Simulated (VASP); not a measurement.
# SiB3W (Pm-3m) in VASP: a series of runs

Runs on SiB3W. Level: PBE. Tasks: single point, relaxation of cell and atoms.

Program: VASP 6.6.1. These are calculated values, not measurements. Logs are shortened: lines on timing, memory, paths and dates and some standing lists are left out, and cuts for length are marked.

## 1. The cell of the first run

It takes space group Pm-3m (No. 221, cubic). Conventional cell: a = 3.741 Å, b = 3.741 Å, c = 3.741 Å, α = 90.00°, β = 90.00°, γ = 90.00°. Within 2.5 Å of Si (site symmetry m-3m) lie 6 B at 1.87 Å. B (site symmetry 4/mmm) has 2 Si at 1.87 Å within 2.5 Å. W (site symmetry m-3m) has 12 B at 2.65 Å and 8 Si at 3.24 Å within 3.5 Å.

## 2. Single point, PBE

INCAR

```
  PREC = Accurate
  ENCUT = 500
  EDIFF = 1E-6
  ISMEAR = 0
  SIGMA = 0.1
  LREAL = False
  LASPH = True
  NELM = 120
  ALGO = Normal
  ISIF = 2
  LWAVE = False
  LCHARG = False
  GGA = PE
  NBANDS = 22
  GGA_COMPAT = False
```

KPOINTS

```
Automatic mesh
0
Gamma
  4 4 4
```

POSCAR

```
SiB3W
1.0
    3.7408581500      0.0000000000      0.0000000000
    0.0000000000      3.7408581500      0.0000000000
    0.0000000000      0.0000000000      3.7408581500
Si B W
1 3 1
Direct
    0.5000000000      0.5000000000      0.5000000000
    0.0000000000      0.5000000000      0.5000000000
    0.5000000000      0.0000000000      0.5000000000
    0.5000000000      0.5000000000      0.0000000000
    0.0000000000      0.0000000000      0.0000000000
```

Potentials or basis: VASP PAW PBE potentials, release 64 (Si, B, W_sv).

Run with:

```
cat potpaw_PBE.64/Si/POTCAR potpaw_PBE.64/B/POTCAR potpaw_PBE.64/W_sv/POTCAR > POTCAR
mpirun -np 1 vasp_std > vasp.out
```

OUTCAR:

```text
PREC = Accurate
   ENCUT = 500
   EDIFF = 1E-6
   ISMEAR = 0
   LREAL = False
   LASPH = True
   NELM = 120
   ISIF = 2
   GGA = PE

 ion  position               nearest neighbor table
   1  0.500  0.500  0.500-   2 1.87   3 1.87   4 1.87   4 1.87   3 1.87   2 1.87   5 3.24   5 3.24
                             5 3.24   5 3.24   5 3.24   5 3.24   5 3.24   5 3.24
   2  0.000  0.500  0.500-   1 1.87   1 1.87   5 2.65   5 2.65   5 2.65   5 2.65
   3  0.500  0.000  0.500-   1 1.87   1 1.87   5 2.65   5 2.65   5 2.65   5 2.65
   4  0.500  0.500  0.000-   1 1.87   1 1.87   5 2.65   5 2.65   5 2.65   5 2.65
   5  0.000  0.000  0.000-   2 2.65   3 2.65   4 2.65   2 2.65   3 2.65   2 2.65   4 2.65   2 2.65
                             3 2.65   4 2.65   3 2.65   4 2.65   1 3.24   1 3.24   1 3.24   1 3.24

  LATTYP: Found a simple cubic cell.
 ALAT       =     3.7408581500

  Lattice vectors:

 A1 = (   3.7408581500,   0.0000000000,   0.0000000000)
 A2 = (   0.0000000000,   3.7408581500,   0.0000000000)
 A3 = (   0.0000000000,   0.0000000000,   3.7408581500)

Analysis of symmetry for initial positions (statically):
=====================================================================
 Subroutine PRICEL returns:
 Original cell was already a primitive cell.

 Routine SETGRP: Setting up the symmetry group for a
 simple cubic supercell.

 Subroutine GETGRP returns: Found 48 space group operations
 (whereof 48 operations were pure point group operations)
 out of a pool of 48 trial point group operations.

The static configuration has the point symmetry O_h .

Analysis of symmetry for dynamics (positions and initial velocities):
=====================================================================
 Subroutine PRICEL returns:
 Original cell was already a primitive cell.

 Routine SETGRP: Setting up the symmetry group for a
 simple cubic supercell.

 Subroutine GETGRP returns: Found 48 space group operations
 (whereof 48 operations were pure point group operations)
 out of a pool of 48 trial point group operations.

The dynamic configuration has the point symmetry O_h .

 Subroutine INISYM returns: Found 48 space group operations
 (whereof 48 operations are pure point group operations),
 and found     1 'primitive' translations

----------------------------------------------------------------------------------------

                                     Primitive cell

  volume of cell :      52.3496

  direct lattice vectors                    reciprocal lattice vectors
     3.740858150  0.000000000  0.000000000     0.267318342  0.000000000  0.000000000
     0.000000000  3.740858150  0.000000000     0.000000000  0.267318342  0.000000000
     0.000000000  0.000000000  3.740858150     0.000000000  0.000000000  0.267318342

  length of vectors
     3.740858150  3.740858150  3.740858150     0.267318342  0.267318342  0.267318342

  position of ions in fractional coordinates (direct lattice)
     0.500000000  0.500000000  0.500000000
     0.000000000  0.500000000  0.500000000
     0.500000000  0.000000000  0.500000000
     0.500000000  0.500000000  0.000000000
     0.000000000  0.000000000  0.000000000

  ion indices of the primitive-cell ions
   primitive index   ion index
                 1           1
                 2           2
                 3           3
                 4           4
                 5           5

----------------------------------------------------------------------------------------

 KPOINTS: Automatic mesh

Automatic generation of k-mesh.
 Grid dimensions read from file:
 generate k-points for:    4    4    4

 Generating k-lattice:

  Cartesian coordinates                     Fractional coordinates (reciprocal lattice)
     0.066829586  0.000000000  0.000000000     0.250000000  0.000000000  0.000000000
     0.000000000  0.066829586  0.000000000     0.000000000  0.250000000  0.000000000
     0.000000000  0.000000000  0.066829586     0.000000000  0.000000000  0.250000000

  Length of vectors
     0.066829586  0.066829586  0.066829586

  Shift w.r.t. Gamma in fractional coordinates (k-lattice)
     0.000000000  0.000000000  0.000000000

 Subroutine IBZKPT returns following result:
 ===========================================

 Found     10 irreducible k-points:

 Following reciprocal coordinates:
            Coordinates               Weight
  0.000000  0.000000  0.000000      1.000000
  0.250000  0.000000  0.000000      6.000000
  0.500000  0.000000  0.000000      3.000000
  0.250000  0.250000  0.000000     12.000000
  0.500000  0.250000  0.000000     12.000000
  0.500000  0.500000  0.000000      3.000000
  0.250000  0.250000  0.250000      8.000000
  0.500000  0.250000  0.250000     12.000000
  0.500000  0.500000  0.250000      6.000000
  0.500000  0.500000  0.500000      1.000000
   k-points           NKPTS =     10   k-points in BZ     NKDIM =     10   number of bands    NBANDS=     22
   number of dos      NEDOS =    301   number of ions     NIONS =      5
   total plane-waves  NPLWV =  21952
   dimension x,y,z NGX =    28 NGY =   28 NGZ =   28
   dimension x,y,z NGXF=    56 NGYF=   56 NGZF=   56
   ions per type =               1   3   1
   NGX,Y,Z   is equivalent  to a cutoff of  12.44, 12.44, 12.44 a.u.
   NGXF,Y,Z  is equivalent  to a cutoff of  24.89, 24.89, 24.89 a.u.
 SYSTEM =  unknown system
   PREC   = accura    normal or accurate (medium, high low for compatibility)
   ISTART =      0    job   : 0-new  1-cont  2-samecut
   ICHARG =      2    charge: 1-file 2-atom 10-const
   ISPIN  =      1    spin polarized calculation?
   LNONCOLLINEAR =      F non collinear calculations
   LSORBIT =      F    spin-orbit coupling
   LASPH  =      T    aspherical Exc in radial PAW
   ENCUT  =  500.0 eV  36.75 Ry    6.06 a.u.   6.82  6.82  6.82*2*pi/ulx,y,z
   NELM   =    120;   NELMIN=  2; NELMDL= -5     # of ELM steps
   EDIFF  = 0.1E-05   stopping-criterion for ELM
   LREAL  =      F    real-space projection
   EDIFFG = 0.1E-04   stopping-criterion for IOM
   NSW    =      0    number of steps for IOM
   IBRION =     -1    ionic relax: 0-MD 1-quasi-New 2-CG
   NFREE  =      0    steps in history (QN), initial steepest desc. (CG)
   ISIF   =      2    stress and relaxation
   ISYM   =      2    0-nonsym 1-usesym 2-fastsym
   POTIM  = 0.5000    time-step for ionic-motion
   TEBEG  =    0.0;   TEEND  =   0.0 temperature during run
   PSTRESS=    0.0 pullay stress
   NELECT =      27.0000    total number of electrons
   NUPDOWN=      -1.0000    fix difference up-down
   EMIN   =  10.00;   EMAX   =-10.00  energy-range for DOS
   EFERMI =   0.00;   METHOD = LEGACY
   ISMEAR =     0;   SIGMA  =   0.10  broadening in eV -4-tet -1-fermi 0-gaus
   EFERMI_NEDOS =   21; number of points for ismear=-14 and -15
   IALGO  =     38    algorithm
   IMIX   =      4    mixing-type and parameters
     AMIX     =   0.40;   BMIX     =  1.00
     AMIX_MAG =   1.60;   BMIX_MAG =  1.00
  volume/ion in A,a.u.               =      10.47        70.65
  Fermi-wavevector in a.u.,A,eV,Ry     =   1.312879  2.480982 23.451715  1.723652
  Thomas-Fermi vector in A             =   2.443241
   LORBIT       =      0    0 simple, 1 ext, 2 COOP (PROOUT), +10 PAW based schemes
   GGA     = PE    functional components
   LHFCALC =     F    Hartree Fock is set to
   AEXX    =    0.0000 exact exchange contribution
   IVDW    =     0    specifies the selected vdW correction
   LEPSILON=     F    determine dielectric tensor
   LRPA    =     F    only Hartree local field effects (RPA)
 non-spin polarized calculation
 Gauss-broadening in eV      SIGMA  =   0.10
  energy-cutoff  :      500.00
  volume of cell :       52.35
 maximum number of plane-waves:      1357
 NGX is ok and might be reduce to    28
   NGX = 13   NGY = 13   NGZ = 13

 number of electron      26.9999996 magnetization

 Free energy of the ion-electron system (eV)
  ---------------------------------------------------
  ext. energy  EPLUGINS =         0.00000000
  ---------------------------------------------------
  free energy    TOTEN  =       -29.21804042 eV

  energy without entropy =      -29.20665697  energy(sigma->0) =      -29.21234870

 E-fermi :   9.2148     XC(G=0): -12.1739

 val. band max:        9.1344064001   @ k =   0.5000   0.2500   0.0000
 cond. band min:       9.2992058048   @ k =   0.5000   0.2500   0.2500
 fundamental gap:      0.1647994047
 Fermi energy:         9.2148014500

 k-point     1 :       0.0000    0.0000    0.0000
  band No.  band energies     occupation
      1     -65.8456      2.00000
      2     -29.9678      2.00000
      3     -29.9678      2.00000
      4     -29.9678      2.00000
      5      -5.5179      2.00000
      6       2.8373      2.00000
[... 14 lines left out ...]
     21      12.2353      0.00000
     22      12.2353      0.00000

 k-point     2 :       0.2500    0.0000    0.0000
  band No.  band energies     occupation
      1     -65.8452      2.00000
      2     -29.9856      2.00000
      3     -29.9660      2.00000
      4     -29.9660      2.00000
      5      -4.9687      2.00000
      6       0.1053      2.00000
[... 14 lines left out ...]
     21      13.2325      0.00000
     22      13.6927      0.00000

 k-point     3 :       0.5000    0.0000    0.0000
  band No.  band energies     occupation
      1     -65.8449      2.00000
      2     -30.0034      2.00000
      3     -29.9642      2.00000
      4     -29.9642      2.00000
      5      -4.0110      2.00000
      6      -1.7864      2.00000
[... 14 lines left out ...]
     21      15.2037      0.00000
     22      15.5997      0.00000
[... 126 lines left out ...]
 k-point     9 :       0.5000    0.5000    0.2500
  band No.  band energies     occupation
      1     -65.8439      2.00000
      2     -29.9977      2.00000
      3     -29.9977      2.00000
      4     -29.9784      2.00000
      5      -2.7971      2.00000
      6       0.0126      2.00000
[... 14 lines left out ...]
     21      14.2693      0.00000
     22      15.4428      0.00000

 k-point    10 :       0.5000    0.5000    0.5000
  band No.  band energies     occupation
      1     -65.8436      2.00000
      2     -29.9959      2.00000
      3     -29.9959      2.00000
      4     -29.9959      2.00000
      5      -1.9472      2.00000
      6       0.1199      2.00000
[... 14 lines left out ...]
     21      14.8171      0.00000
     22      14.8171      0.00000

------------------------ aborting loop because EDIFF is reached ----------------------------------------

  FORCE on cell =-STRESS in cart. coord.  units (eV):
  Direction    XX          YY          ZZ          XY          YZ          ZX
  --------------------------------------------------------------------------------------
  -------------------------------------------------------------------------------------
  Total        4.1847369      4.1847369      4.1847369      0.0000000      0.0000000     -0.0000000
  in kB      128.0751928    128.0751928    128.0751928      0.0000000      0.0000000     -0.0000000
  external PRESSURE =     128.0751928 kB  Pullay stress =       0.0000000 kB

 VOLUME and BASIS-vectors are now :
 -----------------------------------------------------------------------------
  energy-cutoff  :      500.00
  volume of cell :       52.35
      direct lattice vectors                 reciprocal lattice vectors
     3.740858150  0.000000000  0.000000000     0.267318342  0.000000000  0.000000000
     0.000000000  3.740858150  0.000000000     0.000000000  0.267318342  0.000000000
     0.000000000  0.000000000  3.740858150     0.000000000  0.000000000  0.267318342

 POSITION                                       TOTAL-FORCE (eV/Angst)
 -----------------------------------------------------------------------------------
      1.87043      1.87043      1.87043         0.000000      0.000000      0.000000
      0.00000      1.87043      1.87043         0.000000      0.000000      0.000000
      1.87043      0.00000      1.87043         0.000000      0.000000      0.000000
      1.87043      1.87043      0.00000         0.000000      0.000000      0.000000
      0.00000      0.00000      0.00000         0.000000      0.000000      0.000000
 -----------------------------------------------------------------------------------
    total drift:                               -0.000000     -0.000000     -0.000000

  FREE ENERGIE OF THE ION-ELECTRON SYSTEM (eV)
  ---------------------------------------------------
  free  energy   TOTEN  =       -29.2180404239 eV

  energy  without entropy=      -29.2066569677  energy(sigma->0) =      -29.21234870
```

It took 8 s on 1 thread of Intel Xeon 6975P-C, shared host; peak memory 0.16 GiB.

Results:

```yaml
Free_energy: -29.2180 eV
Pressure: 12.8 GPa
```

Caveat: the k points lie up to 0.42 Å⁻¹ apart; spin-orbit coupling is left out, which moves the levels of the heavy elements.

## 3. Single point, PBE

This run uses another cell than the first one, of 11.21 Å³/atom, 1.071 times its volume.

INCAR

```
ALGO = Normal
EDIFF = 1E-6
ENCUT = 500
GGA = PE
GGA_COMPAT = False
ISIF = 2
ISMEAR = 0
LASPH = True
LCHARG = False
LREAL = False
LWAVE = False
NBANDS = 22
NELM = 120
PREC = Accurate
SIGMA = 0.1
```

KPOINTS

```
k-points
0
Gamma
  4 4 4
```

POSCAR: that of step 2 with these lines changed.

```diff
@@ -2,5 +2,5 @@
 1.0
-    3.7408581500      0.0000000000      0.0000000000
-    0.0000000000      3.7408581500      0.0000000000
-    0.0000000000      0.0000000000      3.7408581500
+    3.8271695481      0.0000000000      0.0000000000
+    0.0000000000      3.8271695481      0.0000000000
+    0.0000000000      0.0000000000      3.8271695481
 Si B W
```

Potentials or basis: VASP PAW PBE potentials, release 64 (Si, B, W_sv).

Run with:

```
cat potpaw_PBE.64/Si/POTCAR potpaw_PBE.64/B/POTCAR potpaw_PBE.64/W_sv/POTCAR > POTCAR
mpirun -np 1 vasp_std > vasp.out
```

Wall time 11 s (1 thread of Intel Xeon 6975P-C, shared host); peak memory 0.16 GiB.

The run converged. Its results:

```yaml
Free_energy: -29.3603 eV
Pressure: 0.0 GPa
```

Levels at points of the mesh, in eV from the Fermi level:
```csv
k point,band 10,band 11,band 12,band 13,band 14,band 15,band 16,band 17
"(0.00, 0.00, 0.00)",-5.57,-1.09,-0.63,-0.63,-0.63,0.95,0.95,2.02
"(0.50, 0.00, 0.00)",-3.60,-1.72,-0.85,-0.85,-0.41,-0.37,-0.37,-0.37
"(0.50, 0.50, 0.00)",-3.24,-3.24,-3.08,0.12,0.22,0.98,0.98,1.64
"(0.50, 0.50, 0.50)",-4.55,-4.55,0.49,0.54,0.54,1.40,1.40,1.40
```

Caveat: the k points lie up to 0.41 Å⁻¹ apart; spin-orbit coupling is left out, which moves the levels of the heavy elements.

## 4. Relaxation of cell and atoms, PBE

INCAR

```
PREC = Accurate
ENCUT = 500
EDIFF = 1E-7
ISMEAR = 0
SIGMA = 0.1
LREAL = F
LASPH = T
NELM = 120
ALGO = Normal
ISIF = 3
LWAVE = F
LCHARG = F
GGA = PE
IBRION = 2
NSW = 90
EDIFFG = -0.04
GGA_COMPAT = F
NELMIN = 4
```

KPOINTS

```
Automatic mesh
0
Gamma
  4 4 4
```

POSCAR: that of step 3 with these lines changed.

```diff
@@ -2,5 +2,5 @@
 1.0
-    3.8271695481      0.0000000000      0.0000000000
-    0.0000000000      3.8271695481      0.0000000000
-    0.0000000000      0.0000000000      3.8271695481
+    3.7408581500      0.0000000000      0.0000000000
+    0.0000000000      3.7408581500      0.0000000000
+    0.0000000000      0.0000000000      3.7408581500
 Si B W
```

Run with:

```
cat potpaw_PBE.64/Si/POTCAR potpaw_PBE.64/B/POTCAR potpaw_PBE.64/W_sv/POTCAR > POTCAR
mpirun -np 1 vasp_std > vasp.out
```

It took 25 s on 1 thread of Intel Xeon 6975P-C, shared host; peak memory 0.16 GiB.

Results (log left out):

```
Free energy                            : -29.3586 eV
Relaxed volume                         : 11.22 Å³/atom
Relaxed cell                           : a = 3.828 Å, b = 3.828 Å, c = 3.828 Å, α = 90.00°, β = 90.00°, γ = 90.00°
Space group after relaxing (to 0.05 Å) : Pm-3m (No. 221)
Energy gained by relaxing              : 28.1 meV/atom
Ionic steps                            : 3
Pressure after relaxing                : 0.0 GPa
```

Step by step:
```
step  energy change (eV)  largest force (eV/Å)  pressure (GPa)  volume (Å³)
   1              0.0000                0.0000           12.81        52.35
   2             -0.0725                0.0000           -7.27        58.95
   3             -0.1406                0.0000           -0.03        56.09
```

Final structure:
```yaml
crystal:
  lattice:
    - [3.82797, 0.00000, 0.00000]
    - [0.00000, 3.82797, 0.00000]
    - [0.00000, 0.00000, 3.82797]
  atoms:
    - { symbol: Si, position: [0.50000, 0.50000, 0.50000] }
    - { symbol: B, position: [0.00000, 0.50000, 0.50000] }
    - { symbol: B, position: [0.50000, 0.00000, 0.50000] }
    - { symbol: B, position: [0.50000, 0.50000, 0.00000] }
    - { symbol: W, position: [0.00000, 0.00000, 0.00000] }
```

Levels at points of the mesh, in eV from the Fermi level:
```csv
k point,band 9,band 10,band 11,band 12,band 13,band 14,band 15,band 16,band 17
"(0.00, 0.00, 0.00)",-5.57,-5.57,-1.10,-0.63,-0.63,-0.63,0.94,0.94,2.02
"(0.50, 0.00, 0.00)",-3.74,-3.59,-1.72,-0.85,-0.85,-0.41,-0.37,-0.37,-0.37
"(0.50, 0.50, 0.00)",-4.39,-3.23,-3.23,-3.08,0.12,0.22,0.98,0.98,1.64
"(0.50, 0.50, 0.50)",-4.55,-4.55,-4.55,0.48,0.54,0.54,1.40,1.40,1.40
```

Caveat: the k points lie up to 0.41 Å⁻¹ apart in the final cell; the bands computed are all filled at some k points, so no gap is given; spin-orbit coupling is left out, which moves the levels of the heavy elements.

## 5. The runs side by side

```csv
task,cell,gap on the mesh (eV),pressure (GPa)
single point,"a = 3.741 Å, 5 atoms",none,12.8
single point,"a = 3.827 Å, 5 atoms",none,0.0
relaxation of cell and atoms,"relaxed from a = 3.741 Å, 5 atoms",-,0.0
```

Alike in all rows: level PBE; potentials or basis VASP PAW PBE potentials, release 64 (Si, B, W_sv); no spin polarisation; k mesh 4 × 4 × 4; cutoff (eV) 500; smearing gaussian 0.1 eV.

Caveats: all runs use coarse meshes; spin-orbit coupling is left out, which moves the levels of the heavy elements; the bands computed are all filled at some k points, so no gap is given (some runs).

Total energies depend on the potentials used, so only differences within one code and one set of settings carry meaning.

Checking the settings:

The output of one of the VASP runs behind these results (SiB3W, PBE, 4×4×4 mesh) holds a warning:

```
Your highest band is occupied at some k-points! Unless you are
performing a calculation for an insulator or semiconductor, without
unoccupied bands, you have included TOO FEW BANDS!! Please increase
the parameter NBANDS in file INCAR to ensure that the highest band
is unoccupied at all k-points. It is always recommended to include
a few unoccupied bands to accelerate the convergence of
molecular-dynamics runs (even for insulators or semiconductors),
since the presence of unoccupied bands improves wavefunction
prediction and helps to suppress 'band-crossings'.
```

With 17 bands the highest one wasn't always empty. A run without an empty band can't tell whether further states should be occupied, and if they should, its results are off.

So the calculation was run again with this line in the INCAR, all else as before:

```
NBANDS = 24
```

The warning no longer appears.

|  | first run | second run |
| --- | --- | --- |
| energy per atom, σ → 0 (eV) | -5.8703 | -5.8703 |
| relaxed volume per atom (Å³) | 11.22 | 11.22 |
| relaxed length of the first cell vector (Å) | 3.828 | 3.828 |

Here the values hardly move, which could only be known by checking.

Both runs used VASP 6.6.1, the later one in a build with local bug fixes. The second took 21 s on one core of an Intel Xeon 6975P-C, on a shared host.
